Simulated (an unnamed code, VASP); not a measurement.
**Cross-check of C between VASP and the unnamed code**

Wanted: the spread between two codes on one cell, functional and k mesh. The cell is taken from a series of runs on this material, whose earlier steps may have relaxed, scaled, displaced or heated it; both programs get it as it stands.

Program: the unnamed code. Level of theory: plane waves, with VASP 6.6.1 beside it; PBEsol. Results are calculated unless marked as measured.

**1. The structure**

The cell holds 2 atoms: 2 C. Its edges and angles: a = 2.459 Å, b = 2.440 Å, c = 23.800 Å, α = 90.0°, β = 90.0°, γ = 120.2°. Vacuum lies along c.

**2. VASP: zone-centre phonons, PBEsol, pair 1**

Second derivatives magnify differences that forces hide, and they need a tight electronic threshold.

Lines of VASP's logs that name or quote its potential files are left out.

INCAR reads:

```
SYSTEM = C
PREC = Accurate
ENCUT = 600
EDIFF = 1E-08
NELM = 120
ISMEAR = 1
SIGMA = 0.2
LREAL = .FALSE.
ALGO = Normal
GGA = PS
NBANDS = 10
LORBIT = 11
LWAVE = .FALSE.
LCHARG = .FALSE.
ISIF = 2
LDIPOL = .TRUE.
IDIPOL = 3
DIPOL = 0.5 0.5 0.42
LVHAR = .TRUE.
IBRION = 8
LASPH = .TRUE.
GGA_COMPAT = .FALSE.
EFERMI = MIDGAP
NELMDL = -8
KPAR = 2
```

POSCAR reads:

```
C
1.0
    2.4586489630      0.0000000000      0.0000000000
   -1.2293244815      2.1079599363      0.0000000000
    0.0000000000      0.0000000000     23.8000000000
C
2
Direct
    0.3330665394      0.6661330788      0.4201680672
    0.6669334606      0.3338669212      0.4201680672
```

KPOINTS reads:

```
Automatic mesh
0
Gamma
24 24 1
0 0 0
```

PAW data sets: C (PBE family, release 64).

The run is started by

```bash
$ mpirun -np 2 vasp_std
```

Numbers of over 12 decimals in the logs are rounded to 6 here.

The program printed:

```text
[banner, memory and clock lines left out]
running    2 mpi-ranks, on    1 nodes
 distrk:  each k-point on    1 cores,    2 groups
 distr:  one band on    1 cores,    1 groups

 POSCAR found type information on POSCAR C
 POSCAR found :  1 types and       2 ions
|                                                                             |
|               ----> ADVICE to this user running VASP <----                  |
|                                                                             |
|     You enforced a specific xc type in the INCAR file but a different       |
|     [... a line on the potential file left out ...]
|     I HOPE YOU KNOW WHAT YOU ARE DOING!                                     |
|                                                                             |

 LDA part: xc-table for (Slater+PW92), standard interpolation
 POSCAR, INCAR and KPOINTS ok, starting setup
 FFT: planning ... GRIDC
 FFT: planning ... GRID_SOFT
 FFT: planning ... GRID
 WAVECAR not read
 entering main loop
       N       E                     dE             d eps       ncg     rms          rms(c)
DAV:   1     0.653818041136E+02    0.65382E+02   -0.33755E+03  3140   0.635E+02
DAV:   2    -0.144936348750E+02   -0.79875E+02   -0.65148E+02  4468   0.123E+02
DAV:   3    -0.205654166847E+02   -0.60718E+01   -0.60676E+01  4430   0.487E+01
DAV:   4    -0.206302225704E+02   -0.64806E-01   -0.64798E-01  5144   0.551E+00
DAV:   5    -0.206304578784E+02   -0.23531E-03   -0.23530E-03  4446   0.265E-01
DAV:   6    -0.206304589095E+02   -0.10311E-05   -0.10301E-05  4930   0.185E-02
DAV:   7    -0.206304589203E+02   -0.10791E-07   -0.11212E-07  4736   0.131E-03
DAV:   8    -0.206304589208E+02   -0.50505E-09   -0.68260E-10  5056   0.989E-05    0.653E+00
DAV:   9    -0.196566156965E+02    0.97384E+00   -0.89310E-01  3698   0.561E+00    0.380E+00
DAV:  10    -0.192866890362E+02    0.36993E+00   -0.12001E+00  4242   0.643E+00    0.924E-01
DAV:  11    -0.192819510335E+02    0.47380E-02   -0.24266E-02  4168   0.106E+00    0.121E-01
DAV:  12    -0.192810796660E+02    0.87137E-03   -0.76106E-04  4456   0.164E-01    0.851E-02
DAV:  13    -0.192787269797E+02    0.23527E-02   -0.47697E-03  3944   0.283E-01    0.737E-02
DAV:  14    -0.192791529814E+02   -0.42600E-03   -0.86806E-05  4258   0.588E-02    0.420E-02
[...]
DAV:  18    -0.192806705090E+02   -0.15993E-03   -0.12206E-05  3758   0.123E-02    0.207E-03
DAV:  19    -0.192806862449E+02   -0.15736E-04   -0.38102E-07  4136   0.282E-03    0.172E-03
DAV:  20    -0.192806991239E+02   -0.12879E-04   -0.19851E-07  3598   0.220E-03    0.502E-04
DAV:  21    -0.192807006789E+02   -0.15550E-05   -0.75236E-09  4184   0.512E-04    0.162E-04
DAV:  22    -0.192807022426E+02   -0.15636E-05   -0.16496E-08  3442   0.500E-04    0.170E-04
DAV:  23    -0.192807023801E+02   -0.13754E-06   -0.66205E-10  4076   0.129E-04    0.384E-05
DAV:  24    -0.192807024425E+02   -0.62409E-07   -0.56893E-10  3502   0.996E-05    0.136E-05
DAV:  25    -0.192807024482E+02   -0.56784E-08   -0.20547E-11  4084   0.258E-05
   1 F= -.19280702E+02 E0= -.19280597E+02  d E =-.317043E-03
 Linear response reoptimize wavefunctions to high precision
DAV:   1    -0.192807024508E+02   -0.25930E-08   -0.49101E-12  3316   0.231E-05
DAV:   2    -0.192807024508E+02   -0.10004E-10    0.39302E-12  4982   0.829E-07
 Linear response DOF=           3
 Linear response progress:
  Degree of freedom:   1/  3
       N       E                     dE             d eps       ncg     rms          rms(c)
RMM:   1    -0.128370869620E+00   -0.12837E+00    0.26408E-03 12575   0.225E+00
RMM:   2    -0.118642243449E+00    0.97286E-02   -0.35287E-03 11116   0.473E-01    0.240E-01
RMM:   3    -0.118648730049E+00   -0.64866E-05   -0.67809E-04  8700   0.199E-01    0.130E-01
RMM:   4    -0.119669996444E+00   -0.10213E-02   -0.82930E-04  8593   0.197E-01    0.139E-02
RMM:   5    -0.119592951426E+00    0.77045E-04   -0.23336E-05  9397   0.316E-02    0.299E-03
RMM:   6    -0.119589667918E+00    0.32835E-05   -0.60104E-06  9807   0.520E-03    0.723E-04
RMM:   7    -0.119581109085E+00    0.85588E-05   -0.62268E-07 10679   0.165E-03    0.282E-04
RMM:   8    -0.119582855361E+00   -0.17463E-05    0.19000E-07 10610   0.620E-04    0.385E-05
RMM:   9    -0.119582581604E+00    0.27376E-06   -0.41333E-09 12144   0.215E-04    0.108E-05
RMM:  10    -0.119582664965E+00   -0.83361E-07   -0.52644E-08 12256   0.105E-04    0.402E-06
RMM:  11    -0.119582657917E+00    0.70478E-08    0.11612E-10 12968   0.798E-05    0.231E-06
 first order change of Fermi-energy  -0.19797E-04
 force on displaced ion       1 direction 1 : -55.157  -0.008   0.000
 Linear response progress:
  Degree of freedom:   2/  3
       N       E                     dE             d eps       ncg     rms          rms(c)
RMM:   1    -0.126914235081E+00   -0.12691E+00    0.18026E-02  6725   0.224E+00
RMM:   2    -0.118310532381E+00    0.86037E-02   -0.50399E-03  6089   0.491E-01    0.241E-01
RMM:   3    -0.118327448430E+00   -0.16916E-04   -0.86047E-04  4639   0.201E-01    0.130E-01
RMM:   4    -0.119394014208E+00   -0.10666E-02   -0.86489E-04  4694   0.197E-01    0.140E-02
RMM:   5    -0.119305696328E+00    0.88318E-04   -0.22777E-05  5483   0.335E-02    0.284E-03
RMM:   6    -0.119306803856E+00   -0.11075E-05   -0.88625E-07  5972   0.559E-03    0.108E-03
RMM:   7    -0.119299959804E+00    0.68441E-05   -0.79891E-09  5749   0.201E-03    0.449E-04
RMM:   8    -0.119303330594E+00   -0.33708E-05   -0.97378E-08  5927   0.891E-04    0.166E-04
RMM:   9    -0.119301192257E+00    0.21383E-05   -0.17605E-08  6105   0.384E-04    0.255E-05
RMM:  10    -0.119301157909E+00    0.34348E-07   -0.14788E-08  6618   0.130E-04    0.914E-06
RMM:  11    -0.119301199941E+00   -0.42032E-07   -0.11381E-07  6909   0.852E-05    0.922E-06
RMM:  12    -0.119301069288E+00    0.13065E-06   -0.15590E-07  7043   0.940E-05    0.820E-06
RMM:  13    -0.119301126190E+00   -0.56901E-07   -0.41383E-08  7097   0.663E-05    0.324E-06
RMM:  14    -0.119301153727E+00   -0.27537E-07   -0.52701E-08  7127   0.647E-05    0.120E-06
RMM:  15    -0.119301151743E+00    0.19844E-08    0.29690E-08  7107   0.607E-05    0.133E-06
 first order change of Fermi-energy   0.45035E-01
 force on displaced ion       1 direction 2 :   0.000 -56.270   0.000
 Linear response progress:
  Degree of freedom:   3/  3
       N       E                     dE             d eps       ncg     rms          rms(c)
RMM:   1    -0.141669415045E+00   -0.14167E+00    0.13295E-02  7197   0.175E+00
RMM:   2    -0.141441113309E+00    0.22830E-03   -0.15140E-03  6095   0.257E-01    0.174E-01
RMM:   3    -0.141234520192E+00    0.20659E-03   -0.10069E-04  5288   0.746E-02    0.101E-01
RMM:   4    -0.141431301567E+00   -0.19678E-03   -0.14848E-04  6508   0.824E-02    0.857E-03
RMM:   5    -0.141486170127E+00   -0.54869E-04   -0.17411E-05  6054   0.217E-02    0.486E-03
RMM:   6    -0.141615053361E+00   -0.12888E-03   -0.66508E-06  6220   0.117E-02    0.260E-03
RMM:   7    -0.141732006327E+00   -0.11695E-03   -0.61581E-06  6635   0.892E-03    0.148E-03
RMM:   8    -0.141765142492E+00   -0.33136E-04   -0.21656E-06  6960   0.497E-03    0.660E-04
RMM:   9    -0.141766873066E+00   -0.17306E-05   -0.14936E-06  6888   0.344E-03    0.267E-04
RMM:  10    -0.141757465574E+00    0.94075E-05   -0.14838E-07  7166   0.124E-03    0.174E-04
RMM:  11    -0.141751008503E+00    0.64571E-05   -0.71989E-08  7109   0.900E-04    0.630E-05
RMM:  12    -0.141748735998E+00    0.22725E-05   -0.10671E-08  7177   0.273E-04    0.322E-05
RMM:  13    -0.141746945892E+00    0.17901E-05   -0.13963E-08  7123   0.251E-04    0.940E-06
RMM:  14    -0.141746781764E+00    0.16413E-06   -0.90877E-09  6916   0.120E-04    0.717E-06
RMM:  15    -0.141746880606E+00   -0.98843E-07   -0.32219E-08  6891   0.107E-04    0.286E-06
RMM:  16    -0.141747379379E+00   -0.49877E-06   -0.49912E-08  6938   0.894E-05    0.179E-06
RMM:  17    -0.141747590817E+00   -0.21144E-06   -0.18151E-08  6995   0.669E-05    0.128E-06
RMM:  18    -0.141747734441E+00   -0.14362E-06   -0.74266E-09  6553   0.658E-05    0.439E-07
RMM:  19    -0.141747777771E+00   -0.43330E-07    0.22163E-09  6643   0.599E-05    0.175E-07
RMM:  20    -0.141747782970E+00   -0.51996E-08   -0.45104E-08  6634   0.588E-05    0.884E-08
 first order change of Fermi-energy   0.11442E+00
 force on displaced ion       1 direction 3 :   0.000   0.001 -16.868
 Linear response finished
```

Parts of OUTCAR (step 2):

```text
ion  position               nearest neighbor table
   1  0.333  0.666  0.420-   2 1.41   2 1.41   2 1.41
   2  0.667  0.334  0.420-   1 1.41   1 1.41   1 1.41

  LATTYP: Found a base centered orthorhombic cell.
 ALAT       =     2.4586489630
 B/A-ratio  =     1.7147302995
 C/A-ratio  =     9.6801130857

 Subroutine GETGRP returns: Found  8 space group operations
 (whereof  4 operations were pure point group operations)

The static configuration has the point symmetry C_2v.
 The point group associated with its full space group is D_2h.

 Found    157 irreducible k-points:

   k-points           NKPTS =    157   k-points in BZ     NKDIM =    157   number of bands    NBANDS=     10

   dimension x,y,z NGX =    20 NGY =   20 NGZ =  192
   dimension x,y,z NGXF=    40 NGYF=   40 NGZF=  384

   ENCUT  =  600.0 eV  44.10 Ry    6.64 a.u.   4.91  4.87 47.53*2*pi/ulx,y,z

   NELECT =       8.0000    total number of electrons

 k-points in reciprocal lattice and weights: Automatic mesh
   0.00000000  0.00000000  0.00000000       0.002
   0.04166667  0.00000000  0.00000000       0.007
   0.08333333 -0.00000000  0.00000000       0.007
   0.12500000  0.00000000  0.00000000       0.007
   0.16666667 -0.00000000  0.00000000       0.007
   0.20833333  0.00000000  0.00000000       0.007
   0.25000000  0.00000000  0.00000000       0.007
   0.29166667  0.00000000  0.00000000       0.007
   0.33333333 -0.00000000  0.00000000       0.007
[...]
0.08333333  0.45833333  0.00000000       0.003
   0.00000000  0.50000000  0.00000000       0.002

 dipolmoment           0.000000      0.000000      0.000000 electrons x Angstroem

 average (electrostatic) potential at core
       1 -58.4461       2 -58.4461

  Total        0.3046038      1.2445573     -0.0363102      0.0000000      0.0000000      0.0000000
  in kB        3.9564900     16.1655187     -0.4716328      0.0000000      0.0000000      0.0000000
  external PRESSURE =       6.5501253 kB  Pullay stress =       0.0000000 kB

  energy-cutoff  :      600.00
  volume of cell :      123.35
      direct lattice vectors                 reciprocal lattice vectors
     2.458648963  0.000000000  0.000000000     0.406727441  0.237196159  0.000000000
    -1.229324481  2.107959936  0.000000000     0.000000000  0.474392318  0.000000000
     0.000000000  0.000000000 23.800000000     0.000000000  0.000000000  0.042016807

 POSITION                                       TOTAL-FORCE (eV/Angst)
 -----------------------------------------------------------------------------------
      0.00000      1.40418     10.00000        -0.000000     -0.002246      0.000000
      1.22932      0.70378     10.00000         0.000000      0.002246      0.000000
 -----------------------------------------------------------------------------------
    total drift:                                0.000000      0.000000      0.000004

 Eigenvectors and eigenvalues of the dynamical matrix
 ----------------------------------------------------

   1 f  =   47.853542 THz   300.672672 2PiTHz 1596.222342 cm-1   197.906258 meV
             X         Y         Z           dx          dy          dz
      0.000000  1.404182 10.000000    -0.000000    0.707107   -0.000000
      1.229324  0.703778 10.000000     0.000000   -0.707107    0.000000

   2 f  =   47.378118 THz   297.685493 2PiTHz 1580.363895 cm-1   195.940062 meV
             X         Y         Z           dx          dy          dz
      0.000000  1.404182 10.000000    -0.707107   -0.000000    0.000000
      1.229324  0.703778 10.000000     0.707107    0.000000    0.000000

   3 f  =   26.200467 THz   164.622391 2PiTHz  873.953515 cm-1   108.356377 meV
             X         Y         Z           dx          dy          dz
      0.000000  1.404182 10.000000    -0.000000    0.000000    0.707107
      1.229324  0.703778 10.000000    -0.000000    0.000000   -0.707107

   4 f  =    0.000000 THz     0.000001 2PiTHz    0.000006 cm-1     0.000001 meV
             X         Y         Z           dx          dy          dz
      0.000000  1.404182 10.000000    -0.416665    0.547041    0.164732
      1.229324  0.703778 10.000000    -0.416665    0.547041    0.164732

   5 f/i=    0.000001 THz     0.000004 2PiTHz    0.000019 cm-1     0.000002 meV
             X         Y         Z           dx          dy          dz
      0.000000  1.404182 10.000000     0.254214   -0.005063    0.659810
      1.229324  0.703778 10.000000     0.254214   -0.005063    0.659810

   6 f/i=    0.000001 THz     0.000005 2PiTHz    0.000025 cm-1     0.000003 meV
             X         Y         Z           dx          dy          dz
      0.000000  1.404182 10.000000     0.511630    0.448018   -0.193685
      1.229324  0.703778 10.000000     0.511630    0.448018   -0.193685

 ELASTIC MODULI CONTR FROM IONIC RELAXATION (kBar)
 Direction    XX          YY          ZZ          XY          YZ          ZX
 --------------------------------------------------------------------------------
 XX         -32.8907     37.9203      0.0052      0.0000     -0.0000      0.0000
 YY          37.9203    -43.7190     -0.0060      0.0000      0.0000      0.0000
 ZZ           0.0052     -0.0060     -0.0000      0.0000      0.0000      0.0000
 XY           0.0000      0.0000      0.0000    -34.4474      0.0000      0.0000
 YZ          -0.0000      0.0000      0.0000      0.0000     -0.0000      0.0000
 ZX           0.0000      0.0000      0.0000      0.0000      0.0000      0.0000
 --------------------------------------------------------------------------------

 vacuum level on the upper side and lower side of the slab         1.277         1.277
```

The gap is read on the k-mesh alone, so it is an upper bound where the band edges lie off the mesh. Energies printed during the response cycles are not total energies of the cell. The gap is under twice the smearing width, so the edge states are partly filled and the run can't tell a small gap from a semimetal. The PAW data sets were made with PBE, which is usual practice but a small mismatch for other functionals. Methfessel-Paxton smearing is not meant for a cell with a gap.

**A check: the dipole correction in a response run**

The input of VASP's phonon run in step 2 combines linear response (IBRION = 8) with the dipole correction (LDIPOL). VASP doesn't warn of that, but in this version the combination can spoil the modes that move atoms along the normal.

The rerun leaves the dipole correction out. Changes to INCAR:

```diff
-LDIPOL = .TRUE.
-IDIPOL = 3
-DIPOL = 0.5 0.5 0.42
-LVHAR = .TRUE.
-KPAR = 2
+KPAR = 4
```

KPAR shares the k points among the ranks. The runs of the test:

| run | LDIPOL |
| --- | --- |
| first run | on |
| rerun | off |
| finite displacements | on |

The modes in cm⁻¹, with imaginary ones negative and each column sorted, so that a row need not be the same vibration throughout:

| no. | first run | rerun | finite displacements |
| --- | --- | --- | --- |
| 1 | 0.0 | 0.0 | 0.0 |
| 2 | 0.0 | 0.0 | 0.0 |
| 3 | 0.0 | 0.0 | 0.0 |
| 4 | 874.0 | 874.0 | 874.1 |
| 5 | 1580.4 | 1580.4 | 1583.8 |
| 6 | 1596.2 | 1596.2 | 1599.8 |

Finite displacements (IBRION = 6) are an independent check, and do work with the dipole correction. Row by row, the rerun and that check differ by at most 3.6 cm⁻¹. The first run was on 2 MPI ranks of Intel Xeon 6975P-C (Granite Rapids), shared host. The new runs used another build of VASP 6.6.1, on 4 MPI ranks of AMD EPYC (Zen 4) in a virtual machine, shared host.

Row by row, the first run and the rerun differ by at most 0.1 cm⁻¹. The other numbers above are still those of the first settings.

(Part 1 of 2 ends here.)

[Lines on the potential files, build, host, timing and source positions are cut from VASP's logs without a mark.]

[Logs are printed without paths, hosts, clocks, repeated set-up lines and the standing remarks that a program may print on its own settings, such as how far it seeks lower states.]

[Hosts, paths, dates, database ids (printed as entryN), source tags and the programs' standing remarks are cut or masked in the printed files.]

[VASP runs that did not converge can be left out without a line of their own.]
